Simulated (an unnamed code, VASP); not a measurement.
**WS2 (Tungstenite): VASP beside the unnamed code**

One calculation is typed for both programs; each brings its own data sets. How far apart do they land? The cell is taken from a series of runs on this material, whose earlier steps may have relaxed, scaled, displaced or heated it; both programs get it as it stands.

Calculated with the unnamed code; plane waves, with VASP 6.6.1 beside it; G0W0 gap at LDA.

## 1. The structure

Symmetry: P6_3/mmc, No. 194, hexagonal system. The conventional cell has a = 3.153 Å, b = 3.153 Å, c = 12.323 Å, α = 90.00°, β = 90.00°, γ = 120.00°. Nearest to W lie 6 S at 2.40 Å. Nearest to S lie 3 W at 2.40 Å. Farther neighbours and most contacts between anions are not listed.

Coordinates:

```
W S
1.0
     3.15320    0.00000    0.00000
    -1.57660    2.73075    0.00000
     0.00000    0.00000   12.32300
W S
2 4
Direct
  0.33333 0.66667 0.25000
  0.66667 0.33333 0.75000
  0.33333 0.66667 0.62250
  0.66667 0.33333 0.12250
  0.33333 0.66667 0.87750
  0.66667 0.33333 0.37750
```

## 2. VASP: G0W0 gap, LDA

Quasiparticle shifts depend on high empty states and on the cores, so they are the hardest test of two PAW sets.

Lines of VASP's logs that name or quote its potential files are left out.

The run reads the wave functions of an earlier VASP run, which isn't shown here.

The input, INCAR:

```
SYSTEM = WS2
PREC = Accurate
ENCUT = 340
ISMEAR = 0
SIGMA = 0.01
LREAL = .FALSE.
GGA = CA
NBANDS = 272
LASPH = .TRUE.
ALGO = EVGW0
NELMGW = 1
ENCUTGW = 100
NOMEGA = 64
PRECFOCK = Fast
NBANDSGW = 40
LWAVE = .FALSE.
LCHARG = .FALSE.
```

The input, POSCAR:

```
WS2
1.0
    3.1532000000      0.0000000000      0.0000000000
   -1.5766000000      2.7307513032      0.0000000000
    0.0000000000      0.0000000000     12.3230000000
W S
2 4
Direct
    0.3333333333      0.6666666667      0.2500000000
    0.6666666667      0.3333333333      0.7500000000
    0.3333333333      0.6666666667      0.6225000000
    0.6666666667      0.3333333333      0.1225000000
    0.3333333333      0.6666666667      0.8775000000
    0.6666666667      0.3333333333      0.3775000000
```

The input, KPOINTS:

```
Automatic mesh
0
Gamma
6 6 2
0 0 0
```

Potentials, in the order of the species: W_sv_GW and S_GW (LDA family, release 64).

Run with:

```
$ mpirun -np 8 vasp_std
```

Numbers of over 12 decimals in the logs are rounded to 6 here.

The program printed:

```text
[banner, memory and clock lines left out]
running    8 mpi-ranks, on    1 nodes
 distrk:  each k-point on    8 cores,    1 groups
 distr:  one band on    1 cores,    8 groups

 POSCAR found type information on POSCAR W S
 POSCAR found :  2 types and       6 ions
|                                                                             |
|           W    W    AA    RRRRR   N    N  II  N    N   GGGG   !!!           |
|           W    W   A  A   R    R  NN   N  II  NN   N  G    G  !!!           |
|           W    W  A    A  R    R  N N  N  II  N N  N  G       !!!           |
|           W WW W  AAAAAA  RRRRR   N  N N  II  N  N N  G  GGG   !            |
|           WW  WW  A    A  R   R   N   NN  II  N   NN  G    G                |
|           W    W  A    A  R    R  N    N  II  N    N   GGGG   !!!           |
|                                                                             |
|     For optimal performance we recommend to set                             |
|       NCORE = 2 up to number-of-cores-per-socket                            |
|     NCORE specifies how many cores store one orbital (NPAR=cpu/NCORE).      |
|     This setting can greatly improve the performance of VASP for DFT.       |
|     The default, NCORE=1 might be grossly inefficient on modern             |
|     multi-core architectures or massively parallel machines. Do your [...]  |
|     Unfortunately you need to use the default for GW and RPA                |
|     calculations (for HF NCORE is supported but not extensively tested      |
|     yet).                                                                   |
|                                                                             |

|                                                                             |
|           W    W    AA    RRRRR   N    N  II  N    N   GGGG   !!!           |
|           W    W   A  A   R    R  NN   N  II  NN   N  G    G  !!!           |
|           W    W  A    A  R    R  N N  N  II  N N  N  G       !!!           |
|           W WW W  AAAAAA  RRRRR   N  N N  II  N  N N  G  GGG   !            |
|           WW  WW  A    A  R   R   N   NN  II  N   NN  G    G                |
|           W    W  A    A  R    R  N    N  II  N    N   GGGG   !!!           |
|                                                                             |
|     The default for ENCUTGWSOFT is different in this version of VASP.       |
|     please manually set ENCUTGWSOFT =100 in the INCAR file.                 |
|                                                                             |

 LDA part: xc-table for (Slater(with rela. corr.)+CA(PZ))
 , standard interpolation
 found WAVECAR, reading the header
 POSCAR, INCAR and KPOINTS ok, starting setup
 FFT: planning ... GRIDC
 FFT: planning ... GRID_SOFT
 FFT: planning ... GRID
 reading WAVECAR
 the WAVECAR file was read successfully
 initial charge from wavefunction

 The Fermi energy was updated, please check that it is located mid-gap
 values below the HOMO (VB) or above the LUMO (CB) will cause erroneous energies
 E-fermi :   8.1070

 calculate exact exchange contribution
 the WAVEDER file was read successfully
|                                                                             |
|           W    W    AA    RRRRR   N    N  II  N    N   GGGG   !!!           |
|           W    W   A  A   R    R  NN   N  II  NN   N  G    G  !!!           |
|           W    W  A    A  R    R  N N  N  II  N N  N  G       !!!           |
|           W WW W  AAAAAA  RRRRR   N  N N  II  N  N N  G  GGG   !            |
|           WW  WW  A    A  R   R   N   NN  II  N   NN  G    G                |
|           W    W  A    A  R    R  N    N  II  N    N   GGGG   !!!           |
|                                                                             |
|     Automatic setting of frequency mesh for GW failed. Frequency mesh       |
|     properly not suitable for determining QP energies. Consider             |
|     increasing number of kpoints.                                           |
|                                                                             |

energies w=
    0.000    0.000    0.812    0.000    1.621    0.000    2.428    0.000
    3.229    0.000    4.023    0.000    4.810    0.000    5.587    0.000
    6.355    0.000    7.113    0.000    7.861    0.000    8.599    0.000
    9.326    0.000   10.044    0.000   10.752    0.000   11.453    0.000
   12.146    0.000   12.833    0.000   13.514    0.000   14.191    0.000
   14.866    0.000   15.539    0.000   16.211    0.000   16.886    0.000
   17.563    0.000   18.245    0.000   18.934    0.000   19.631    0.000
   20.338    0.000   21.058    0.000   21.793    0.000   22.546    0.000
   23.319    0.000   24.115    0.000   24.938    0.000   25.793    0.000
   26.682    0.000   27.611    0.000   28.585    0.000   29.612    0.000
   30.697    0.000   31.849    0.000   33.079    0.000   34.397    0.000
   35.817    0.000   37.356    0.000   39.031    0.000   40.868    0.000
   42.894    0.000   45.145    0.000   47.666    0.000   50.511    0.000
   53.753    0.000   57.486    0.000   61.833    0.000   66.966    0.000
   73.118    0.000   80.629    0.000   90.002    0.000  102.021    0.000
  117.975    0.000  140.147    0.000  172.992    0.000  226.550    0.000
 responsefunction array rank=     264
 LDA part: xc-table for (Slater(with rela. corr.)+CA(PZ))
 , standard interpolation

 allocating   8 responsefunctions rank=   264
 shmem allocating  64 responsefunctions rank=   264
 response function shared by NCSHMEM nodes    1
 Doing            8  frequencies on each core in blocks of           64
NQ=   1    0.0000    0.0000    0.0000,
|.........|.........|.........|.........|.........|.........|.........|.........
 performed       1225000 updates of chi_q(r,r)
 total number of BLAS operations        637.59 Gflops
NQ=   2    0.1667   -0.0000    0.0000,
|.........|.........|.........|.........|.........|.........|.........|.........
 performed       3451000 updates of chi_q(r,r)
 total number of BLAS operations       1832.50 Gflops
NQ=   3    0.3333   -0.0000    0.0000,
|.........|.........|.........|.........|.........|.........|.........|.........
 performed       5677000 updates of chi_q(r,r)
 total number of BLAS operations       2875.70 Gflops
NQ=   4    0.5000   -0.0000    0.0000,
|.........|.........|.........|.........|.........|.........|.........|.........
 performed       7337000 updates of chi_q(r,r)
 total number of BLAS operations       3628.33 Gflops
NQ=   5    0.1667    0.1667    0.0000,
|.........|.........|.........|.........|.........|.........|.........|.........
 performed       9563000 updates of chi_q(r,r)
 total number of BLAS operations       4662.92 Gflops
NQ=   6    0.3333    0.1667    0.0000,
|.........|.........|.........|.........|.........|.........|.........|.........
 performed      12050000 updates of chi_q(r,r)
 total number of BLAS operations       5752.68 Gflops
NQ=   7    0.3333    0.3333    0.0000,
|.........|.........|.........|.........|.........|.........|.........|.........
 performed      13493000 updates of chi_q(r,r)
 total number of BLAS operations       6417.73 Gflops
NQ=   8    0.0000    0.0000    0.5000,
|.........|.........|.........|.........|.........|.........|.........|.........
 performed      14718000 updates of chi_q(r,r)
 total number of BLAS operations       7020.80 Gflops
NQ=   9    0.1667   -0.0000    0.5000,
|.........|.........|.........|.........|.........|.........|.........|.........
 performed      16944000 updates of chi_q(r,r)
 total number of BLAS operations       8116.37 Gflops
NQ=  10    0.3333   -0.0000    0.5000,
|.........|.........|.........|.........|.........|.........|.........|.........
 performed      19170000 updates of chi_q(r,r)
 total number of BLAS operations       9159.57 Gflops
NQ=  11    0.5000   -0.0000    0.5000,
|.........|.........|.........|.........|.........|.........|.........|.........
 performed      20830000 updates of chi_q(r,r)
 total number of BLAS operations       9874.72 Gflops
NQ=  12    0.1667    0.1667    0.5000,
|.........|.........|.........|.........|.........|.........|.........|.........
 performed      23056000 updates of chi_q(r,r)
 total number of BLAS operations      10866.83 Gflops
NQ=  13    0.3333    0.1667    0.5000,
|.........|.........|.........|.........|.........|.........|.........|.........
 performed      25543000 updates of chi_q(r,r)
 total number of BLAS operations      12013.19 Gflops
NQ=  14    0.3333    0.3333    0.5000,
|.........|.........|.........|.........|.........|.........|.........|.........
 performed      26986000 updates of chi_q(r,r)
 total number of BLAS operations      12711.91 Gflops
 resolving degeneracies of screened two electron integrals

 calculate QP shifts <psi_nk| G(iteration)W_0 |psi_nk>: iteration 1
 entering main loop
```

From OUTCAR (step 2):

```text
ion  position               nearest neighbor table
   1  0.333  0.667  0.250-   4 2.40   6 2.40   4 2.40   6 2.40   4 2.40   6 2.40
   2  0.667  0.333  0.750-   3 2.40   5 2.40   3 2.40   5 2.40   3 2.40   5 2.40
   3  0.333  0.667  0.623-   2 2.40   2 2.40   2 2.40
   4  0.667  0.333  0.123-   1 2.40   1 2.40   1 2.40
   5  0.333  0.667  0.877-   2 2.40   2 2.40   2 2.40
   6  0.667  0.333  0.377-   1 2.40   1 2.40   1 2.40

  LATTYP: Found a hexagonal cell.
 ALAT       =     3.1532000000
 C/A-ratio  =     3.9080933655

 Subroutine GETGRP returns: Found 24 space group operations
 (whereof 12 operations were pure point group operations)

The static configuration has the point symmetry D_3d.
 The point group associated with its full space group is D_6h.

 Found     14 irreducible k-points:

   k-points           NKPTS =     14   k-points in BZ     NKDIM =     72   number of bands    NBANDS=    272

   dimension x,y,z NGX =    20 NGY =   20 NGZ =   80
   dimension x,y,z NGXF=    40 NGYF=   40 NGZF=  160

   ENCUT  =  340.0 eV  24.99 Ry    5.00 a.u.   4.74  4.74 18.53*2*pi/ulx,y,z

   NELECT =      52.0000    total number of electrons

  energy-cutoff  :      340.00
  volume of cell :      106.11
      direct lattice vectors                 reciprocal lattice vectors
     3.153200000  0.000000000  0.000000000     0.317138145  0.183099794  0.000000000
    -1.576600000  2.730751303  0.000000000     0.000000000  0.366199587  0.000000000
     0.000000000  0.000000000 12.323000000     0.000000000  0.000000000  0.081149071

 k-points in reciprocal lattice and weights: Automatic mesh
   0.00000000  0.00000000  0.00000000       0.014
   0.16666667 -0.00000000  0.00000000       0.083
   0.33333333 -0.00000000  0.00000000       0.083
   0.50000000 -0.00000000  0.00000000       0.042
   0.16666667  0.16666667  0.00000000       0.083
   0.33333333  0.16666667  0.00000000       0.167
   0.33333333  0.33333333  0.00000000       0.028
   0.00000000  0.00000000  0.50000000       0.014
   0.16666667 -0.00000000  0.50000000       0.083
[...]
0.33333333  0.16666667  0.50000000       0.167
   0.33333333  0.33333333  0.50000000       0.028

 E-fermi :   8.1070

 QP shifts <psi_nk| G(iteration)W_0 |psi_nk>: iteration 1
 for sc-GW calculations column KS-energies equals QP-energies in previous step
 and V_xc(KS)=  KS-energies - (<T + V_ion + V_H > + <T+V_H+V_ion>^1  + <V_x>^1)
 k-point   1 :       0.0000    0.0000    0.0000
  band No.  KS-energies  QP-energies   sigma(KS)   V_xc(KS)     V^pw_x(r,r')   Z            occupation Imag(sigma)
    ...
     23       5.4675       5.4689     -15.4798     -15.4817     -17.1569       0.7646       2.0000       0.2043
     24       6.2005       5.9535     -14.2156     -13.8928     -16.2504       0.7655       2.0000       0.2174
     25       6.3710       6.4341     -14.2566     -14.3388     -15.3491       0.7677       2.0000       0.1760
     26       7.6577       7.7883     -15.2740     -15.4443     -15.9046       0.7669       2.0000       0.1104
     27       9.9440      10.7025     -14.1816     -15.1691     -10.3052       0.7681       0.0000      -0.2457
     28       9.9440      10.7025     -14.1816     -15.1691     -10.3052       0.7681       0.0000      -0.2457
     29       9.9546      10.7051     -14.0998     -15.0766     -10.2079       0.7684       0.0000      -0.2467
     30       9.9546      10.7051     -14.0998     -15.0766     -10.2079       0.7684       0.0000      -0.2467
    ...

 k-point   2 :       0.1667   -0.0000    0.0000
  band No.  KS-energies  QP-energies   sigma(KS)   V_xc(KS)     V^pw_x(r,r')   Z            occupation Imag(sigma)
    ...
     23       5.3577       5.1438     -14.1836     -13.9039     -16.2811       0.7645       2.0000       0.2363
     24       6.2602       6.0216     -14.2249     -13.9130     -16.2378       0.7648       2.0000       0.2120
     25       6.3560       6.4279     -14.6091     -14.7032     -15.7821       0.7654       2.0000       0.1785
     26       6.8093       6.8906     -14.9027     -15.0089     -15.9101       0.7663       2.0000       0.1520
     27       9.1778       9.8130     -13.6588     -14.4830     -10.0644       0.7706       0.0000      -0.2197
     28       9.6483      10.3225     -14.2171     -15.0989     -10.5830       0.7646       0.0000      -0.2399
     29       9.7624      10.5524     -14.1186     -15.1374     -10.1250       0.7753       0.0000      -0.2437
     30       9.8825      10.5654     -14.3075     -15.2019     -10.5283       0.7634       0.0000      -0.2605
    ...

 k-point   3 :       0.3333   -0.0000    0.0000
  band No.  KS-energies  QP-energies   sigma(KS)   V_xc(KS)     V^pw_x(r,r')   Z            occupation Imag(sigma)
    ...
     23       5.4210       5.2735     -14.6835     -14.4901     -16.7826       0.7624       2.0000       0.2366
     24       5.5505       5.4240     -14.8222     -14.6565     -16.8465       0.7637       2.0000       0.2275
     25       5.5912       5.5917     -14.1738     -14.1744     -15.6538       0.7677       2.0000       0.2203
     26       5.8958       5.9116     -14.5249     -14.5456     -15.9576       0.7672       2.0000       0.2047
     27       9.2443       9.9345     -13.9425     -14.8378     -10.1396       0.7709       0.0000      -0.2353
     28       9.5323      10.3077     -15.0575     -16.0742     -11.1534       0.7626       0.0000      -0.2543
     29       9.7023      10.4830     -15.1947     -16.2202     -11.2294       0.7613       0.0000      -0.2655
     30      10.0601      10.7995     -14.5726     -15.5408     -10.5178       0.7637       0.0000      -0.2842
    ...

 k-point   4 :       0.5000   -0.0000    0.0000
  band No.  KS-energies  QP-energies   sigma(KS)   V_xc(KS)     V^pw_x(r,r')   Z            occupation Imag(sigma)
    ...
     23       5.7319       5.5334     -14.3255     -14.0664     -16.3775       0.7661       2.0000       0.2221
     24       5.9411       5.7628     -14.5074     -14.2750     -16.4810       0.7671       2.0000       0.2110
     25       5.9647       5.8246     -13.7366     -13.5555     -15.2889       0.7742       2.0000       0.1992
     26       6.1410       6.0787     -14.2066     -14.1258     -15.6464       0.7714       2.0000       0.1905
     27       9.9212      10.7976     -16.0575     -17.2150     -11.7780       0.7571       0.0000      -0.2977
     28       9.9668      10.8418     -16.0755     -17.2326     -11.7690       0.7562       0.0000      -0.3020
     29      10.1806      10.9540     -14.6285     -15.6415     -10.3369       0.7635       0.0000      -0.3079
     30      10.5125      11.3350     -15.6404     -16.7260     -11.1638       0.7576       0.0000      -0.3443
    ...

[... 4 further parts left out ...]
```

## A fault in the set-up: too few frequencies

Before these numbers are used, one warning in the log of VASP's run of step 2 needs an answer:

```text
 -----------------------------------------------------------------------------
|                                                                             |
|           W    W    AA    RRRRR   N    N  II  N    N   GGGG   !!!           |
|           W    W   A  A   R    R  NN   N  II  NN   N  G    G  !!!           |
|           W    W  A    A  R    R  N N  N  II  N N  N  G       !!!           |
|           W WW W  AAAAAA  RRRRR   N  N N  II  N  N N  G  GGG   !            |
|           WW  WW  A    A  R   R   N   NN  II  N   NN  G    G                |
|           W    W  A    A  R    R  N    N  II  N    N   GGGG   !!!           |
|                                                                             |
|     Automatic setting of frequency mesh for GW failed. Frequency mesh       |
|     properly not suitable for determining QP energies. Consider             |
|     increasing number of kpoints.                                           |
|                                                                             |
 -----------------------------------------------------------------------------
```

The input set NOMEGA = 64 and nothing else about the grid, which reaches 227 eV with a spacing of 0.72 eV near 10 eV. Its first step, 0.81 eV, is too large beside a starting gap of 0.90 eV. The warning suggests more k points, but the grid itself can be refined on the same mesh. A coarse grid also brings a wide broadening, because the default CSHIFT goes as OMEGAMAX/NOMEGA, and that shifts the quasiparticle levels.

The rerun takes more frequencies, sets the end of the grid's dense part (OMEGAMAX), and fixes CSHIFT so that grid and broadening can be tested one at a time. After a fresh ground state and empty bands, the GW step runs with these changes:

```diff
-NOMEGA = 64
+NOMEGA = 384
+MAXMEM = 1400
+OMEGAMAX = 30
+CSHIFT = 0.2
```

MAXMEM only caps each rank's memory. Started by `mpirun -np 16 vasp_std`, it gives these band edges in OUTCAR:

```text
 k-point   1 :       0.0000    0.0000    0.0000
  band No.  KS-energies  QP-energies   sigma(KS)   V_xc(KS)     V^pw_x(r,r')   Z            occupation Imag(sigma)
    ...
     26       7.6577       7.8091     -15.2450     -15.4443     -15.9046       0.7595       2.0000       0.0136
    ...
 k-point   5 :       0.1667    0.1667    0.0000
  band No.  KS-energies  QP-energies   sigma(KS)   V_xc(KS)     V^pw_x(r,r')   Z            occupation Imag(sigma)
    ...
     27       8.5564       9.1016     -13.4139     -14.1221      -9.9176       0.7698       0.0000      -0.0353
```

One finer run alone wouldn't show convergence, so it is part of a series:

| run | NOMEGA | OMEGAMAX (eV) | CSHIFT (eV) | spacing near 10 eV (eV) | grid warning | gap (eV) |
| --- | --- | --- | --- | --- | --- | --- |
| first run | 64 | default | default | 0.72 | yes | 1.388 |
| the same again | 64 | default | default | 0.72 | yes | 1.388 |
| test | 192 | 30 | 0.4 | 0.30 | no | 1.304 |
| test | 192 | 30 | 0.2 | 0.30 | no | 1.293 |
| rerun | 384 | 30 | 0.2 | 0.15 | no | 1.292 |

Doubling the grid from 192 to 384 points moves the gap by under 1 meV, and the warning is gone. Halving the broadening from 0.4 to 0.2 eV moves it by 11 meV. So the frequency integration is now good to about 0.02 eV. The first run was on 8 MPI ranks of Intel Xeon 6975P-C (Granite Rapids), shared host. The new runs used another build of VASP 6.6.1, on 16 MPI ranks of AMD EPYC (Zen 4) in a virtual machine, shared host.

The quasiparticle gap on this mesh is 1.29 eV, not 1.39 eV: the first grid put it 0.10 eV (7 %) too high. The smallest direct gap goes from 2.40 to 2.31 eV. Anything else that rests on VASP's first quasiparticle levels still carries the first grid's error. The reruns keep the bands, response cutoff and k mesh of the first, so they say nothing about convergence in those.

(Continued in part 2 of 2.)

[Lines on the potential files, build, host, timing and source positions are cut from VASP's logs without a mark.]

[Logs are printed without paths, hosts, clocks, repeated set-up lines and the standing remarks that a program may print on its own settings, such as how far it seeks lower states.]

[Hosts, paths, dates, database ids (printed as entryN), source tags and the programs' standing remarks are cut or masked in the printed files.]
